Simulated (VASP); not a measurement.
# MgSc2C2 (I4/mmm) in VASP: notebook

Runs on MgSc2C2. Level: PBE. Tasks: single point.

Program: VASP 6.6.1. These are calculated values, not measurements. Logs are shortened: lines on timing, memory, paths and dates and some standing lists are left out, and cuts for length are marked.

**1. The cell of the first run**

It takes space group I4/mmm (No. 139, tetragonal). Conventional cell: a = 4.167 Å, b = 4.167 Å, c = 9.645 Å, α = 90.00°, β = 90.00°, γ = 90.00°. Mg (site symmetry 4/mmm) has 10 Sc at 3.08 to 3.42 Å and 8 C at 3.19 Å and 4 Mg at 4.17 Å within 4.2 Å. Sc (site symmetry 4mm) has 4 C at 2.19 Å within 2.9 Å. C (site symmetry -4m2) has 4 Sc at 2.19 Å and 4 C at 2.95 Å within 3.0 Å.

The cell was built from a structure type or drawn by symmetry, and may not be a known phase.

**2. Single point, PBE**

Input file INCAR:

```
SYSTEM = MgSc2C2
  ALGO = Normal
  EDIFF = 1E-6
  ENCUT = 750
  GGA = PE
  GGA_COMPAT = .FALSE.
  ISIF = 2
  ISMEAR = 0
  LASPH = .TRUE.
  LCHARG = .FALSE.
  LREAL = .FALSE.
  LWAVE = .FALSE.
  NBANDS = 28
  NELM = 120
  PREC = Accurate
  SIGMA = 0.1
```

Input file KPOINTS:

```
k-points
0
G
  6 6 6
  0 0 0
```

Input file POSCAR:

```
MgSc2C2
1.0
   -2.0833014774      2.0833014774      4.8224037948
    2.0833014774     -2.0833014774      4.8224037948
    2.0833014774      2.0833014774     -4.8224037948
Mg Sc C
1 2 2
Direct
    0.0000000000      0.0000000000      0.0000000000
    0.3196017249      0.3196017249      0.0000000000
    0.6803982751      0.6803982751      0.0000000000
    0.7500000000      0.2500000000      0.5000000000
    0.2500000000      0.7500000000      0.5000000000
```

Potentials or basis: VASP PAW PBE potentials, release 64 (Mg_sv, Sc_sv, C).

Launch:

```console
$ cat potpaw_PBE.64/Mg_sv/POTCAR potpaw_PBE.64/Sc_sv/POTCAR potpaw_PBE.64/C/POTCAR > POTCAR
$ mpirun -np 1 vasp_std > vasp.out
```

OUTCAR:

```text
SYSTEM = MgSc2C2
   EDIFF = 1E-6
   ENCUT = 750
   GGA = PE
   ISIF = 2
   ISMEAR = 0
   LASPH = .TRUE.
   LREAL = .FALSE.
   NELM = 120
   PREC = Accurate

 ion  position               nearest neighbor table
   1  0.000  0.000  0.000-
   2  0.320  0.320  0.000-   4 2.19   5 2.19   5 2.19   4 2.19   3 3.24   3 3.24   3 3.24   3 3.24

   3  0.680  0.680  0.000-   5 2.19   4 2.19   4 2.19   5 2.19   2 3.24   2 3.24   2 3.24   2 3.24

   4  0.750  0.250  0.500-   2 2.19   3 2.19   2 2.19   3 2.19
   5  0.250  0.750  0.500-   2 2.19   3 2.19   2 2.19   3 2.19

  LATTYP: Found a body centered tetragonal cell.
 ALAT       =     4.1666029548
 C/A-ratio  =     2.3147892166

  Lattice vectors:

 A1 = (  -2.0833014774,   2.0833014774,   4.8224037948)
 A2 = (   2.0833014774,  -2.0833014774,   4.8224037948)
 A3 = (   2.0833014774,   2.0833014774,  -4.8224037948)

Analysis of symmetry for initial positions (statically):
=====================================================================
 Subroutine PRICEL returns:
 Original cell was already a primitive cell.

 Routine SETGRP: Setting up the symmetry group for a
 body centered tetragonal supercell.

 Subroutine GETGRP returns: Found 16 space group operations
 (whereof 16 operations were pure point group operations)
 out of a pool of 16 trial point group operations.

The static configuration has the point symmetry D_4h.

Analysis of symmetry for dynamics (positions and initial velocities):
=====================================================================
 Subroutine PRICEL returns:
 Original cell was already a primitive cell.

 Routine SETGRP: Setting up the symmetry group for a
 body centered tetragonal supercell.

 Subroutine GETGRP returns: Found 16 space group operations
 (whereof 16 operations were pure point group operations)
 out of a pool of 16 trial point group operations.

The dynamic configuration has the point symmetry D_4h.

 Subroutine INISYM returns: Found 16 space group operations
 (whereof 16 operations are pure point group operations),
 and found     1 'primitive' translations

----------------------------------------------------------------------------------------

                                     Primitive cell

[... 94 lines left out ...]
   ENCUT  =  750.0 eV  55.12 Ry    7.42 a.u.  12.62 12.62 12.62*2*pi/ulx,y,z
   NELM   =    120;   NELMIN=  2; NELMDL= -5     # of ELM steps
   EDIFF  = 0.1E-05   stopping-criterion for ELM
   LREAL  =      F    real-space projection
   EDIFFG = 0.1E-04   stopping-criterion for IOM
   NSW    =      0    number of steps for IOM
   IBRION =     -1    ionic relax: 0-MD 1-quasi-New 2-CG
   NFREE  =      0    steps in history (QN), initial steepest desc. (CG)
   ISIF   =      2    stress and relaxation
   ISYM   =      2    0-nonsym 1-usesym 2-fastsym
   POTIM  = 0.5000    time-step for ionic-motion
   TEBEG  =    0.0;   TEEND  =   0.0 temperature during run
   PSTRESS=    0.0 pullay stress
   NELECT =      40.0000    total number of electrons
   NUPDOWN=      -1.0000    fix difference up-down
   EMIN   =  10.00;   EMAX   =-10.00  energy-range for DOS
   EFERMI =   0.00;   METHOD = LEGACY
   ISMEAR =     0;   SIGMA  =   0.10  broadening in eV -4-tet -1-fermi 0-gaus
   EFERMI_NEDOS =   21; number of points for ismear=-14 and -15
   IALGO  =     38    algorithm
   IMIX   =      4    mixing-type and parameters
     AMIX     =   0.40;   BMIX     =  1.00
     AMIX_MAG =   1.60;   BMIX_MAG =  1.00
  volume/ion in A,a.u.               =      16.74       112.99
  Fermi-wavevector in a.u.,A,eV,Ry     =   1.279830  2.418528 22.285858  1.637964
  Thomas-Fermi vector in A             =   2.412293
   LORBIT       =      0    0 simple, 1 ext, 2 COOP (PROOUT), +10 PAW based schemes
   GGA     = PE    functional components
   LHFCALC =     F    Hartree Fock is set to
   AEXX    =    0.0000 exact exchange contribution
   IVDW    =     0    specifies the selected vdW correction
   LEPSILON=     F    determine dielectric tensor
   LRPA    =     F    only Hartree local field effects (RPA)
 non-spin polarized calculation
 Gauss-broadening in eV      SIGMA  =   0.10
  energy-cutoff  :      750.00
  volume of cell :       83.72
 maximum number of plane-waves:      3931
   NGX = 25   NGY = 25   NGZ = 25

 number of electron      40.0000006 magnetization

 Free energy of the ion-electron system (eV)
  ---------------------------------------------------
  ext. energy  EPLUGINS =         0.00000000
  ---------------------------------------------------
  free energy    TOTEN  =       -31.13883836 eV

  energy without entropy =      -31.12148079  energy(sigma->0) =      -31.13015957

 E-fermi :   3.4855     XC(G=0):  -9.9496

 val. band max:        3.4824020273   @ k =   0.5000   0.1667   0.0000
 cond. band min:       3.4918737023   @ k =   0.3333  -0.0000   0.0000
 fundamental gap:      0.0094716750
 Fermi energy:         3.4855352058

 k-point     1 :       0.0000    0.0000    0.0000
  band No.  band energies     occupation
      1     -73.1159      2.00000
      2     -44.5684      2.00000
      3     -44.5085      2.00000
      4     -39.8796      2.00000
      5     -39.8796      2.00000
      6     -39.8743      2.00000
[... 733 lines left out ...]
     27       7.9021      0.00000
     28       8.0937      0.00000

 [... further k-points ...]

------------------------ aborting loop because EDIFF is reached ----------------------------------------

  FORCE on cell =-STRESS in cart. coord.  units (eV):
  Direction    XX          YY          ZZ          XY          YZ          ZX
  --------------------------------------------------------------------------------------
  -------------------------------------------------------------------------------------
  Total        0.2553340      0.2553340      0.0411281      0.0000000     -0.0000000      0.0000000
  in kB        4.8864280      4.8864280      0.7870854      0.0000000     -0.0000000      0.0000000
  external PRESSURE =       3.5199805 kB  Pullay stress =       0.0000000 kB

 VOLUME and BASIS-vectors are now :
 -----------------------------------------------------------------------------
  energy-cutoff  :      750.00
  volume of cell :       83.72
      direct lattice vectors                 reciprocal lattice vectors
    -2.083301477  2.083301477  4.822403795     0.000000000  0.240003670  0.103682732
     2.083301477 -2.083301477  4.822403795     0.240003670  0.000000000  0.103682732
     2.083301477  2.083301477 -4.822403795     0.240003670  0.240003670  0.000000000

 POSITION                                       TOTAL-FORCE (eV/Angst)
 -----------------------------------------------------------------------------------
      0.00000      0.00000      0.00000         0.000000      0.000000      0.000000
      0.00000      0.00000      3.08250         0.000000      0.000000      0.059539
      0.00000      0.00000      6.56231        -0.000000     -0.000000     -0.059539
      0.00000      2.08330      2.41120         0.000000      0.000000     -0.000000
      2.08330      0.00000      2.41120         0.000000      0.000000     -0.000000
 -----------------------------------------------------------------------------------
    total drift:                                0.000000      0.000000     -0.000000

  FREE ENERGIE OF THE ION-ELECTRON SYSTEM (eV)
  ---------------------------------------------------
  free  energy   TOTEN  =       -31.1388383617 eV

  energy  without entropy=      -31.1214807854  energy(sigma->0) =      -31.13015957
```

stdout:

```text
POSCAR found type information on POSCAR MgScC
 POSCAR found :  3 types and       5 ions
 scaLAPACK will be used
 LDA part: xc-table for (Slater+PW92), standard interpolation
 POSCAR, INCAR and KPOINTS ok, starting setup
 FFT: planning ... GRIDC
 FFT: planning ... GRID_SOFT
 FFT: planning ... GRID
 WAVECAR not read
 entering main loop
```

Run time: 2.4 min. Hardware: 1 thread of Intel Xeon Platinum 8488C (Sapphire Rapids), shared host; peak memory 0.41 GiB.

Results:

```yaml
Free_energy: -31.1388 eV
Pressure: 0.4 GPa
Largest_force: 0.060 eV/Å
Band_gap_on_the_k_mesh: zero (bands 20 and 21 overlap by 1.13 eV)
```

Forces in eV/Å, atoms in the order of the input:
```
Mg   0.000  0.000  0.000
Sc   0.000  0.000  0.060
Sc   0.000  0.000 -0.060
C    0.000  0.000  0.000
C    0.000  0.000  0.000
```

Stress tensor (GPa, compression positive):
```
0.49 0.00 0.00
0.00 0.49 0.00
0.00 0.00 0.08
```

Levels at points of the mesh, in eV from the Fermi level:
| k point | band 18 | band 19 | band 20 | band 21 | band 22 | band 23 |
| --- | --- | --- | --- | --- | --- | --- |
| (0.00, 0.00, 0.00) | -1.99 | -1.30 | 0.24 | 0.24 | 1.79 | 3.17 |
| (0.50, 0.00, 0.00) | -1.63 | -1.55 | -1.44 | 0.00 | 1.03 | 3.18 |
| (0.50, 0.50, 0.00) | -1.03 | -0.69 | -0.67 | 0.29 | 0.36 | 0.93 |
| (0.50, 0.50, 0.50) | -0.85 | -0.10 | 0.65 | 0.65 | 1.93 | 2.64 |

**3. Single point, PBE**

Edit INCAR of step 2 so:

```diff
@@ -3,3 +3,3 @@
   EDIFF = 1E-6
-  ENCUT = 750
+  ENCUT = 600
   GGA = PE
```

KPOINTS is that of step 2.

POSCAR is that of step 2.

Potentials or basis: VASP PAW PBE potentials, release 64 (Mg_sv, Sc_sv, C).

Launch:

```console
$ cat potpaw_PBE.64/Mg_sv/POTCAR potpaw_PBE.64/Sc_sv/POTCAR potpaw_PBE.64/C/POTCAR > POTCAR
$ mpirun -np 1 vasp_std > vasp.out
```

It took 2.2 min on 1 thread of AMD EPYC 7R13 (Zen 3), shared host; peak memory 0.33 GiB.

It converged, with:

- Free energy: -31.1480 eV
- Pressure: 0.5 GPa
- Largest force: 0.063 eV/Å
- Band gap on the k mesh: zero (bands 20 and 21 overlap by 1.13 eV)

Forces in eV/Å, atoms in the order of the input:
```
Mg   0.000  0.000  0.000
Sc   0.000  0.000  0.063
Sc   0.000  0.000 -0.063
C    0.000  0.000  0.000
C    0.000  0.000  0.000
```

Stress tensor (GPa, compression positive):
```
0.61 0.00 0.00
0.00 0.61 0.00
0.00 0.00 0.18
```

Levels at points of the mesh, in eV from the Fermi level:
```
           k point  band 16  band 17  band 18  band 19  band 20  band 21  band 22  band 23  band 24  band 25
(0.00, 0.00, 0.00)    -2.57    -1.99    -1.99    -1.30     0.24     0.24     1.79     3.17     3.17     4.06
(0.50, 0.00, 0.00)    -2.31    -1.80    -1.63    -1.55    -1.44     0.00     1.03     3.18     3.33     3.58
(0.50, 0.50, 0.00)    -3.56    -2.42    -1.03    -0.69    -0.67     0.28     0.37     0.93     2.06     3.54
(0.50, 0.50, 0.50)    -2.03    -2.03    -0.85    -0.10     0.65     0.65     1.93     2.64     2.64     2.80
```

Caveat: the cutoff is under 1.25 times the usual one of these potentials, so pressure, stress and relaxed cells hold a basis-set (Pulay) error.

The «fundamental gap» in VASP's log is the distance between the sampled levels on either side of the Fermi energy, which even a metal has on a finite mesh.

A closer look at the VASP input:

There is a fault in the input of one of the VASP runs behind these results (MgSc2C2, PBE, 6×6×6 mesh, Mg_sv Sc_sv). ENCUT = 600 eV leaves little margin over the default cutoff (ENMAX) of the Mg_sv potential. An incomplete basis shows most in the stress, where it acts as a false pressure (Pulay stress), and so also in a relaxed cell. The usual choice for stresses is about 1.3 times the largest ENMAX.

The run was repeated with this line in the INCAR, and nothing else changed:

```
ENCUT = 650
```

|  | first run | second run |
| --- | --- | --- |
| pressure (GPa) | 0.47 | 0.38 |
| largest force on an atom (eV/Å) | 0.063 | 0.061 |

Here the changes are small in absolute terms, which could only be known by checking.

Both runs used VASP 6.6.1, the later one in a build with local bug fixes that don't change this comparison. The second took 137 s on one core of an Intel Xeon Platinum 8375C, on a shared host.
